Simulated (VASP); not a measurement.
# GaAs: how numerical settings change the zone-centre modes, part 2 of 2

Aim: test the modes of GaAs against the numerical settings. The starting structure is a measured crystal structure from the Crystallography Open Database.

VASP 6.6.1.

Results so far: reference T2 269.3 cm⁻¹.

### 3. Modes with a 5×5×5 mesh

Level of this step: LDA; plane waves and PAW (As, Ga_d) (VASP).

Against step 2 the input has a 5×5×5 mesh.

INCAR

```
SYSTEM = GaAs
PREC = Accurate
ENCUT = 450
EDIFF = 1E-08
NELM = 100
ISMEAR = 0
SIGMA = 0.03
LREAL = .FALSE.
ALGO = Normal
GGA = CA
NBANDS = 15
LORBIT = 11
LWAVE = .FALSE.
LCHARG = .FALSE.
KPAR = 8
IBRION = 8
LEPSILON = .TRUE.
LPEAD = .TRUE.
ISIF = 2
```

POSCAR

```
GaAs
1.0
    0.0000000000      2.8044721310      2.8044721310
    2.8044721310      0.0000000000      2.8044721310
    2.8044721310      2.8044721310      0.0000000000
As Ga
1 1
Direct
    0.7500000000      0.7500000000      0.7500000000
    0.0000000000      0.0000000000      0.0000000000
```

KPOINTS

```
Automatic mesh
0
Gamma
5 5 5
0 0 0
```

Potentials, in the order of the species: As and Ga_d (LDA family, release 64).

Launch:

```sh
mpirun -np 8 vasp_std
```

The program printed:

```text
[banner, memory and clock lines left out]
running    8 mpi-ranks, on    1 nodes
[...]
[... a notice as in an earlier step ...]

 LDA part: xc-table for (Slater(with rela. corr.)+CA(PZ))
 , standard interpolation
 POSCAR, INCAR and KPOINTS ok, starting setup
[...]
entering main loop
       N       E                     dE             d eps       ncg     rms          rms(c)
DAV:   1     0.804321049096E+02    0.80432E+02   -0.83574E+03   300   0.147E+03
DAV:   2    -0.346040819876E+01   -0.83893E+02   -0.80269E+02   335   0.306E+02
DAV:   3    -0.972219870339E+01   -0.62618E+01   -0.62375E+01   356   0.682E+01
DAV:   4    -0.982028118590E+01   -0.98082E-01   -0.98069E-01   328   0.966E+00
[...]
DAV:  11    -0.957307043860E+01   -0.54943E-05   -0.71871E-06   335   0.418E-02    0.245E-03
DAV:  12    -0.957307031981E+01    0.11880E-06   -0.50065E-07   426   0.101E-02    0.195E-03
DAV:  13    -0.957307032189E+01   -0.20841E-08   -0.74516E-08   356   0.216E-03
   1 F= -.95730703E+01 E0= -.95730703E+01  d E =-.245566E-14
[...]
RMM:  20    -0.447011792607E-01    0.72143E-08   -0.14322E-05   391   0.175E-04    0.508E-07
 first order change of Fermi-energy  -0.50785E-04
 force on displaced ion       1 direction 1 :  -9.733   0.000   0.000
 Born effective charge ion    1 direction 1 :  -2.026   0.000   0.000
 Linear response progress:
  Degree of freedom:   2/  2
       N       E                     dE             d eps       ncg     rms          rms(c)
RMM:   1    -0.167296074925E+00   -0.16730E+00    0.11053E-01  1021   0.853E+00
RMM:   2    -0.165221567130E+00    0.20745E-02   -0.21701E-02  1500   0.133E+00    0.444E-02
RMM:   3    -0.165735524244E+00   -0.51396E-03   -0.34625E-03  1567   0.399E-01    0.279E-02
RMM:   4    -0.165617676562E+00    0.11785E-03   -0.21034E-03  1675   0.181E-01    0.915E-03
[...]
RMM:  15    -0.165578539143E+00   -0.11258E-06   -0.20624E-05  1596   0.437E-04    0.240E-07
RMM:  16    -0.165578546276E+00   -0.71324E-08   -0.20509E-05  1187   0.431E-04    0.138E-07
RMM:  17    -0.165578541545E+00    0.47305E-08   -0.20562E-05  1070   0.429E-04    0.460E-08
 first order change of Fermi-energy   0.21162E-03
 force on displaced ion       2 direction 1 :  -9.717  -0.000  -0.000
 Born effective charge ion    2 direction 1 :   2.029   0.000   0.000
 Born effective charges drift removed
 Linear response finished
```

It took 19 s on 8 MPI ranks of Intel Xeon 6975P-C (Granite Rapids), shared host; peak memory 1.8 GiB.

From OUTCAR (step 3):

```text
  Total        0.0060083      0.0060083      0.0060083      0.0000000     -0.0000000     -0.0000000
  in kB        0.2182116      0.2182116      0.2182116      0.0000000     -0.0000000     -0.0000000
  external PRESSURE =       0.2182116 kB  Pullay stress =       0.0000000 kB

 MACROSCOPIC STATIC DIELECTRIC TENSOR (including local field effects in DFT)
 ------------------------------------------------------
          12.802017     0.000000    -0.000000
           0.000000    12.802017     0.000000
           0.000000    -0.000000    12.802017
 ------------------------------------------------------

 MACROSCOPIC STATIC DIELECTRIC TENSOR IONIC CONTRIBUTION
 ------------------------------------------------------
           1.742872     0.000000    -0.000000
           0.000000     1.742872    -0.000000
          -0.000000    -0.000000     1.742872
 ------------------------------------------------------

[... 2 parts as in an earlier step ...]

[... 1 further part left out ...]
```

With a 5×5×5 mesh the mode is T2 270.6 cm⁻¹, +1.3 cm⁻¹ from the reference.

### 4. Modes with a cutoff of 280 eV

Against step 2 the input has ENCUT = 280.

Changes to INCAR since step 3:

```diff
@@ -2,3 +2,3 @@
 PREC = Accurate
-ENCUT = 450
+ENCUT = 280
 EDIFF = 1E-08
```

POSCAR is that of step 3.

KPOINTS

```
Automatic mesh
0
Gamma
10 10 10
0 0 0
```

Launch:

```sh
mpirun -np 8 vasp_std
```

The program printed:

```text
[... set-up lines as in an earlier step ...]
 entering main loop
       N       E                     dE             d eps       ncg     rms          rms(c)
DAV:   1     0.641767151665E+02    0.64177E+02   -0.67808E+03  1425   0.119E+03
DAV:   2    -0.533189925766E+01   -0.69509E+02   -0.66714E+02  1662   0.239E+02
DAV:   3    -0.981519343893E+01   -0.44833E+01   -0.44746E+01  1641   0.561E+01
DAV:   4    -0.987121764626E+01   -0.56024E-01   -0.56019E-01  1777   0.695E+00
[...]
DAV:  11    -0.963862989461E+01   -0.47576E-05   -0.63138E-06  1592   0.378E-02    0.243E-03
DAV:  12    -0.963862979166E+01    0.10295E-06   -0.42146E-07  1924   0.865E-03    0.188E-03
DAV:  13    -0.963862979212E+01   -0.45475E-09   -0.62596E-08  1732   0.196E-03
   1 F= -.96386298E+01 E0= -.96386298E+01  d E =-.326978E-11
 Linear response reoptimize wavefunctions to high precision
DAV:   1    -0.963862979206E+01    0.53205E-10   -0.12243E-09  1375   0.282E-04
DAV:   2    -0.963862979208E+01   -0.16371E-10   -0.11617E-10  1027   0.109E-04
 Linear response to external field (no local field effect), progress :
[...]
RMM:  14    -0.444164836994E-01    0.15884E-07    0.33081E-07  4694   0.112E-05    0.666E-08
 first order change of Fermi-energy   0.38955E+00
 force on displaced ion       1 direction 1 :  -9.657  -0.000  -0.000
 Born effective charge ion    1 direction 1 :  -2.045   0.000   0.000
 Linear response progress:
  Degree of freedom:   2/  2
       N       E                     dE             d eps       ncg     rms          rms(c)
RMM:   1    -0.167495539143E+00   -0.16750E+00    0.85775E-02  6490   0.823E+00
RMM:   2    -0.165521577385E+00    0.19740E-02   -0.24641E-02  9728   0.128E+00    0.449E-02
RMM:   3    -0.165728062868E+00   -0.20649E-03   -0.35300E-03  9995   0.372E-01    0.278E-02
RMM:   4    -0.165552821356E+00    0.17524E-03   -0.13744E-03 10743   0.161E-01    0.930E-03
[...]
RMM:  16    -0.165559390552E+00   -0.35209E-08   -0.40251E-07  7991   0.332E-05    0.400E-07
RMM:  17    -0.165559405318E+00   -0.14766E-07   -0.36353E-07  7559   0.305E-05    0.125E-07
RMM:  18    -0.165559383668E+00    0.21650E-07   -0.36071E-07  7369   0.292E-05    0.643E-08
 first order change of Fermi-energy  -0.39254E+00
 force on displaced ion       2 direction 1 :  -9.693   0.000   0.000
 Born effective charge ion    2 direction 1 :   2.044   0.000   0.000
 Born effective charges drift removed
 Linear response finished
```

It took 24 s on 8 MPI ranks; peak memory 2.2 GiB.

From OUTCAR (step 4):

```text
  Total       -0.1266477     -0.1266477     -0.1266477     -0.0000000      0.0000000      0.0000000
  in kB       -4.5996466     -4.5996466     -4.5996466     -0.0000000      0.0000000      0.0000000
  external PRESSURE =      -4.5996466 kB  Pullay stress =       0.0000000 kB

 POSITION                                       TOTAL-FORCE (eV/Angst)
 -----------------------------------------------------------------------------------
      4.20671      4.20671      4.20671         0.000000      0.000000      0.000000
      0.00000      0.00000      0.00000        -0.000000     -0.000000     -0.000000
 -----------------------------------------------------------------------------------
    total drift:                               -0.000003     -0.000003     -0.000002

 MACROSCOPIC STATIC DIELECTRIC TENSOR (including local field effects in DFT)
 ------------------------------------------------------
          13.549714     0.000000     0.000000
          -0.000000    13.549714     0.000000
           0.000000     0.000000    13.549714
 ------------------------------------------------------

 MACROSCOPIC STATIC DIELECTRIC TENSOR IONIC CONTRIBUTION
 ------------------------------------------------------
           1.779952     0.000000     0.000000
           0.000000     1.779952     0.000000
           0.000000     0.000000     1.779952
 ------------------------------------------------------

[... 1 part as in an earlier step ...]

[... 1 further part left out ...]
```

With a cutoff of 280 eV the mode is T2 269.9 cm⁻¹, +0.6 cm⁻¹ from the reference.

### 5. Modes with a 12×12×12 mesh

Against step 2 the input has a 12×12×12 mesh.

Changes to INCAR since step 4:

```diff
@@ -2,3 +2,3 @@
 PREC = Accurate
-ENCUT = 280
+ENCUT = 450
 EDIFF = 1E-08
```

POSCAR is that of step 4.

KPOINTS

```
Automatic mesh
0
Gamma
12 12 12
0 0 0
```

Launch:

```sh
mpirun -np 8 vasp_std
```

The program printed:

```text
[... set-up lines as in an earlier step ...]
 entering main loop
       N       E                     dE             d eps       ncg     rms          rms(c)
DAV:   1     0.775440483611E+02    0.77544E+02   -0.83423E+03  2216   0.154E+03
DAV:   2    -0.379055972524E+01   -0.81335E+02   -0.77533E+02  2503   0.298E+02
DAV:   3    -0.978027020033E+01   -0.59897E+01   -0.59720E+01  2615   0.666E+01
DAV:   4    -0.987395981069E+01   -0.93690E-01   -0.93675E-01  2591   0.931E+00
[...]
DAV:  11    -0.964176254558E+01   -0.47826E-05   -0.65803E-06  2468   0.399E-02    0.242E-03
DAV:  12    -0.964176243537E+01    0.11021E-06   -0.46740E-07  3144   0.976E-03    0.192E-03
DAV:  13    -0.964176243646E+01   -0.10937E-08   -0.68283E-08  2678   0.209E-03
   1 F= -.96417624E+01 E0= -.96417624E+01  d E =-.467474E-12
 Linear response reoptimize wavefunctions to high precision
DAV:   1    -0.964176243656E+01   -0.94587E-10   -0.12432E-09  2177   0.292E-04
DAV:   2    -0.964176243657E+01   -0.15007E-10   -0.11009E-10  1577   0.110E-04
 Linear response to external field (no local field effect), progress :
[...]
RMM:  14    -0.445032066361E-01    0.91840E-08    0.35146E-10  8655   0.397E-06    0.178E-07
 first order change of Fermi-energy   0.19471E+00
 force on displaced ion       1 direction 1 :  -9.639   0.000   0.000
 Born effective charge ion    1 direction 1 :  -2.048   0.000   0.000
 Linear response progress:
  Degree of freedom:   2/  2
       N       E                     dE             d eps       ncg     rms          rms(c)
RMM:   1    -0.167287209986E+00   -0.16729E+00    0.10511E-01 10626   0.851E+00
RMM:   2    -0.165529904964E+00    0.17573E-02   -0.25454E-02 16046   0.136E+00    0.441E-02
RMM:   3    -0.165774707366E+00   -0.24480E-03   -0.34698E-03 16724   0.399E-01    0.279E-02
RMM:   4    -0.165640533213E+00    0.13417E-03   -0.16170E-03 17758   0.172E-01    0.925E-03
[...]
RMM:  13    -0.165622060807E+00    0.37379E-07   -0.29228E-07 17289   0.534E-05    0.133E-06
RMM:  14    -0.165622124398E+00   -0.63591E-07   -0.12054E-07 17711   0.277E-05    0.264E-07
RMM:  15    -0.165622079539E+00    0.44859E-07   -0.88466E-08 14519   0.154E-05    0.793E-08
 first order change of Fermi-energy  -0.19363E+00
 force on displaced ion       2 direction 1 :  -9.621  -0.000  -0.000
 Born effective charge ion    2 direction 1 :   2.046   0.000   0.000
 Born effective charges drift removed
 Linear response finished
```

Wall time 80 s (8 MPI ranks); peak memory 4.7 GiB; 10 min of CPU time.

OUTCAR, selected parts (step 5):

```text
  Total        0.0032470      0.0032470      0.0032470      0.0000000      0.0000000     -0.0000000
  in kB        0.1179250      0.1179250      0.1179250      0.0000000      0.0000000     -0.0000000
  external PRESSURE =       0.1179250 kB  Pullay stress =       0.0000000 kB

 MACROSCOPIC STATIC DIELECTRIC TENSOR (including local field effects in DFT)
 ------------------------------------------------------
          13.650374     0.000000    -0.000000
           0.000000    13.650374    -0.000000
          -0.000000    -0.000000    13.650374
 ------------------------------------------------------

 MACROSCOPIC STATIC DIELECTRIC TENSOR IONIC CONTRIBUTION
 ------------------------------------------------------
           1.791890     0.000000     0.000000
           0.000000     1.791890    -0.000000
           0.000000    -0.000000     1.791890
 ------------------------------------------------------

[... 2 parts as in an earlier step ...]

[... 1 further part left out ...]
```

With a 12×12×12 mesh the mode is T2 269.3 cm⁻¹, as with the reference.

### 6. Modes with finite displacements

Against step 2 the input has IBRION = 6, NFREE = 2, POTIM = 0.015, no LEPSILON and no LPEAD (also changed: NSW).

Changes to INCAR since step 5:

```diff
@@ -15,5 +15,6 @@
 KPAR = 8
-IBRION = 8
-LEPSILON = .TRUE.
-LPEAD = .TRUE.
+IBRION = 6
+NFREE = 2
+POTIM = 0.015
+NSW = 1
 ISIF = 2
```

POSCAR is that of step 5.

KPOINTS

```
Automatic mesh
0
Gamma
10 10 10
0 0 0
```

Launch:

```sh
mpirun -np 8 vasp_std
```

The program printed:

```text
[... set-up lines as in an earlier step ...]
 entering main loop
       N       E                     dE             d eps       ncg     rms          rms(c)
[... 13 cycles as in an earlier step ...]
   1 F= -.96407559E+01 E0= -.96407559E+01  d E =-.266545E-11
[...]
2 F= -.96396712E+01 E0= -.96396712E+01  d E =-.904752E-18
[...]
3 F= -.96396712E+01 E0= -.96396712E+01  d E =-.231364E-16
[...]
4 F= -.96396761E+01 E0= -.96396761E+01  d E =-.329552E-16
[...]
5 F= -.96396761E+01 E0= -.96396761E+01  d E =-.342971E-16
 Finite differences progress:
  Degree of freedom:   2/  2
  Displacement:        2/  2
  Total:               4/  4
```

Run time: 15 s. Hardware: 8 MPI ranks; peak memory 2.3 GiB.

Parts of OUTCAR (step 6):

```text
  Total        0.0015355      0.0040990      0.0040990      0.0000000      0.1150445      0.0000000
  in kB        0.0557679      0.1488703      0.1488703      0.0000000      4.1782366      0.0000000
  external PRESSURE =       0.1178362 kB  Pullay stress =       0.0000000 kB

 POSITION                                       TOTAL-FORCE (eV/Angst)
 -----------------------------------------------------------------------------------
      4.20671      4.20671      4.20671        -0.144361      0.000000      0.000000
     -0.01500      0.00000      0.00000         0.144361      0.000000      0.000000
 -----------------------------------------------------------------------------------
    total drift:                               -0.000729     -0.000001     -0.000001

  FREE ENERGIE OF THE ION-ELECTRON SYSTEM (eV)
  ---------------------------------------------------
  free  energy   TOTEN  =        -9.6396760663 eV

  energy  without entropy=       -9.6396760663  energy(sigma->0) =       -9.63967607

[... 2 parts as in an earlier step ...]

[... 1 further part left out ...]
[key lines of the parts left out:]
E-fermi :   4.2330
```

The last energy, forces and stress in OUTCAR belong to the last displaced cell, not to that of POSCAR.

With finite displacements the mode is T2 269.3 cm⁻¹, as with the reference.

### 7. Comparison

```
                 run     T2                method  core minutes
           reference  269.3   perturbation theory          7.07
        a 5×5×5 mesh  270.6   perturbation theory          2.56
  a cutoff of 280 eV  269.9   perturbation theory           3.2
     a 12×12×12 mesh  269.3   perturbation theory          10.7
finite displacements  269.3  finite displacements           2.0
```

Modes are in cm⁻¹, degenerate ones as one, matched between runs by symmetry and order. A number in brackets counts the listed modes of one symmetry from the lowest. The symmetry labels come from an automatic analysis and can be wrong where levels nearly coincide. Core minutes are wall time times ranks of the run shown, on a shared host.

### 8. What came out

```
T2, reference            : 269.3 cm⁻¹
T2, a 5×5×5 mesh         : 270.6 cm⁻¹
T2, a cutoff of 280 eV   : 269.9 cm⁻¹
T2, a 12×12×12 mesh      : 269.3 cm⁻¹
T2, finite displacements : 269.3 cm⁻¹
```

The largest change comes with a 5×5×5 mesh: +1.3 cm⁻¹ in T2. On finer settings the modes change by less than 0.1 cm⁻¹ with a 12×12×12 mesh. Other changes move the modes by more: +1.3 cm⁻¹ in T2 with a 5×5×5 mesh and +0.6 cm⁻¹ in T2 with a cutoff of 280 eV. The dielectric constants and Born charges in the logs aren't compared here; at a small gap they can be far off, and in a run without a gap they mean nothing. The frequencies are harmonic, and the splitting of polar modes by their long-range field is left out. Further runs on this material are not shown.

### Rerun: too coarse a k mesh for the dielectric tensor

The dielectric tensor of the phonon run in step 3 comes from a 5×5×5 mesh. It converges far more slowly with the k mesh than the energy does, because the transitions with the least energy weigh most and often lie in a small part of the zone. VASP doesn't warn of that, so only denser meshes can show it.

The rerun has a denser mesh (without the modes, to save time). Changes to INCAR:

```diff
-IBRION = 8
```

KPOINTS:

```
Automatic mesh
0
Gamma
20 20 20
0 0 0
```

The runs of the test:

| run | k mesh | ε∞ xx | wall time |
| --- | --- | --- | --- |
| first run | 5×5×5 | 12.802 | 19 s |
| the same again | 5×5×5 | 12.802 | 44 s |
| test | 8×8×8 | 13.362 | 40 s |
| test | 10×10×10 | 13.548 | 69 s |
| test | 15×15×15 | 13.727 | 2.6 min |
| rerun | 20×20×20 | 13.779 | 5.5 min |

The last step of the series changes these results by at most 0.052 in ε∞, which is about how well the rerun is converged in this setting. The first run was on 8 MPI ranks of Intel Xeon 6975P-C (Granite Rapids), shared host. The new runs used another build of VASP 6.6.1, on 8 MPI ranks of AMD EPYC (Zen 3) in a virtual machine, shared host.

The same test was made on these other runs of the study:

| run | quantity | first | rerun | wall time, on various hosts |
| --- | --- | --- | --- | --- |
| LDA phonon run, 10×10×10 mesh (step 4), rerun on 20×20×20 | ε∞ xx | 13.550 | 13.781 | 24 s (8 ranks) → 2.7 min (8 ranks) |
| LDA phonon run, 12×12×12 mesh (step 5), rerun on 24×24×24 | ε∞ xx | 13.650 | 13.798 | 80 s (8 ranks) → 8.2 min (8 ranks) |

ε∞ xx goes from 12.802 to 13.779 (+7.6 %). These values supersede the first ones. Other numbers and conclusions that rest on the first run may be off too.

[Lines on the potential files, build, host, timing and source positions are cut from VASP's logs without a mark.]

[Logs are printed without paths, hosts, clocks, repeated set-up lines and the standing remarks that a program may print on its own settings, such as how far it seeks lower states.]

[Hosts, paths, dates, database ids (printed as entryN), source tags and the programs' standing remarks are cut or masked in the printed files.]
